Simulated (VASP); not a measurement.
Set up this calculation in VASP 6.6.1, as the native input.

```yaml
Task: G0W0 quasiparticle levels
Functional: PBE
Potentials_or_basis: VASP PAW PBE potentials, release 64 (Sr_sv_GW, Te_GW)
Cutoff: 500 eV
k_mesh: 4 × 4 × 4
Occupations: gaussian, width 0.01 eV
Spin: no spin polarisation
Dipole_correction: no
GW_scheme: G0W0
GW_iterations: 1
Cutoff_of_the_response_function: 150
Frequency_points: 48
Empty_bands: 283
Further_INCAR_settings: ALGO = EVGW0; EDIFF = 1e-08; NBANDS = 291
```

Crystal: SrTe.

```xyz
2
Lattice="4.0790 0.0000 0.0000 0.0000 4.0790 0.0000 0.0000 0.0000 4.0790" Properties=species:S:1:pos:R:3 pbc="T T T"
Sr    0.0000    0.0000    0.0000
Te    2.0395    2.0395    2.0395
```

These files were run (other wordings do the same):

POSCAR

```
SrTe
1.0
    4.0789690153      0.0000000000      0.0000000000
    0.0000000000      4.0789690153      0.0000000000
    0.0000000000      0.0000000000      4.0789690153
Sr Te
1 1
Direct
    0.0000000000      0.0000000000      0.0000000000
    0.5000000000      0.5000000000      0.5000000000
```

INCAR.step1

```
ALGO     = Normal         # electronic algorithm
EDIFF    = 1E-8           # SCF threshold, eV
ENCUT    = 500            # plane-wave cutoff, eV
GGA      = PE             # functional
ISMEAR   = 0              # smearing method
LASPH    = True           # aspherical terms in the spheres
LCHARG   = False          # write CHGCAR
LREAL    = False          # projectors in reciprocal space
LWAVE    = True           # write WAVECAR
NELM     = 100            # most SCF steps
PREC     = Accurate       # precision mode
SIGMA    = 0.01           # smearing width, eV
```

INCAR.step2

```
ALGO     = Exact          # electronic algorithm
EDIFF    = 1E-8           # SCF threshold, eV
ENCUT    = 500            # plane-wave cutoff, eV
GGA      = PE             # functional
ISMEAR   = 0              # smearing method
ISTART   = 1            
LASPH    = True           # aspherical terms in the spheres
LCHARG   = False          # write CHGCAR
LOPTICS  = True           # frequency-dependent dielectric function
LREAL    = False          # projectors in reciprocal space
LWAVE    = True           # write WAVECAR
NBANDS   = 291            # bands
NELM     = 1              # most SCF steps
PREC     = Accurate       # precision mode
SIGMA    = 0.01           # smearing width, eV
```

INCAR.step3

```
ALGO     = EVGW0          # electronic algorithm
EDIFF    = 1E-8           # SCF threshold, eV
ENCUT    = 500            # plane-wave cutoff, eV
ENCUTGW  = 150.0          # cutoff of the response function
GGA      = PE             # functional
ISMEAR   = 0              # smearing method
ISTART   = 1            
LASPH    = True           # aspherical terms in the spheres
LCHARG   = False          # write CHGCAR
LREAL    = False          # projectors in reciprocal space
LWAVE    = False          # write WAVECAR
NBANDS   = 291            # bands
NBANDSGW = 16           
NELMGW   = 1            
NOMEGA   = 48             # frequency points
PREC     = Accurate       # precision mode
PRECFOCK = Fast         
SIGMA    = 0.01           # smearing width, eV
```

KPOINTS

```
k-points
0
Gamma
  4 4 4
```

Potentials or basis: VASP PAW PBE potentials, release 64 (Sr_sv_GW, Te_GW).

Command:

```console
$ cat potpaw_PBE.64/Sr_sv_GW/POTCAR potpaw_PBE.64/Te_GW/POTCAR > POTCAR
$ cp INCAR.step1 INCAR
$ mpirun -np 1 vasp_std > vasp.out
$ cp INCAR.step2 INCAR
$ mpirun -np 1 vasp_std > vasp.out
$ cp INCAR.step3 INCAR
$ mpirun -np 1 vasp_std > vasp.out
```

It gave:

```
Band gap on the k mesh, mean-field level : 0.44 eV, direct
Quasiparticle gap                        : 1.37 eV
Least direct quasiparticle gap           : 1.37 eV
```

Caveat: screening cutoff and mesh are small and nothing is extrapolated, so the quasiparticle values aren't converged; spin-orbit coupling is left out, which moves the levels of the heavy elements.

It took 15 min on 1 thread of AMD EPYC 7R13, with other jobs on the host, peak memory 0.93 GiB.

A closer look at the VASP input:

There is a warning in the output of the VASP run above:

```
Automatic setting of frequency mesh for GW failed. Frequency mesh
properly not suitable for determining QP energies. Consider
increasing number of kpoints.
```

The frequency grid, with NOMEGA = 48 and OMEGAMAX left to VASP, is too coarse for a Kohn–Sham gap of 0.44 eV. The warning speaks of k-points, but it appears when OMEGAMAX/NOMEGA is more than about half the Kohn–Sham gap, and a denser frequency grid ends it on the same k mesh.

So the calculation was run again with these lines in the INCAR, all else as before:

```
NOMEGA = 160
OMEGAMAX = 30
```

The warning no longer appears. A third run, with NOMEGA = 256, tests whether that is enough.

|  | first run | second run | third run |
| --- | --- | --- | --- |
| quasiparticle gap (eV) | 1.37 | 1.29 | 1.28 |

The coarse grid made the gap 0.08 eV wider than the second run's. Refining further moves it by only 0.01 eV, so about 1.28 eV is the value to keep from these settings. The k mesh, the bands and the response cutoff are unchanged, so this says nothing about their convergence.

All runs used VASP 6.6.1, the later ones in a build with local bug fixes that don't change this comparison. The second took 6.4 min on one core of an Intel Xeon 6975P-C, on a shared host.
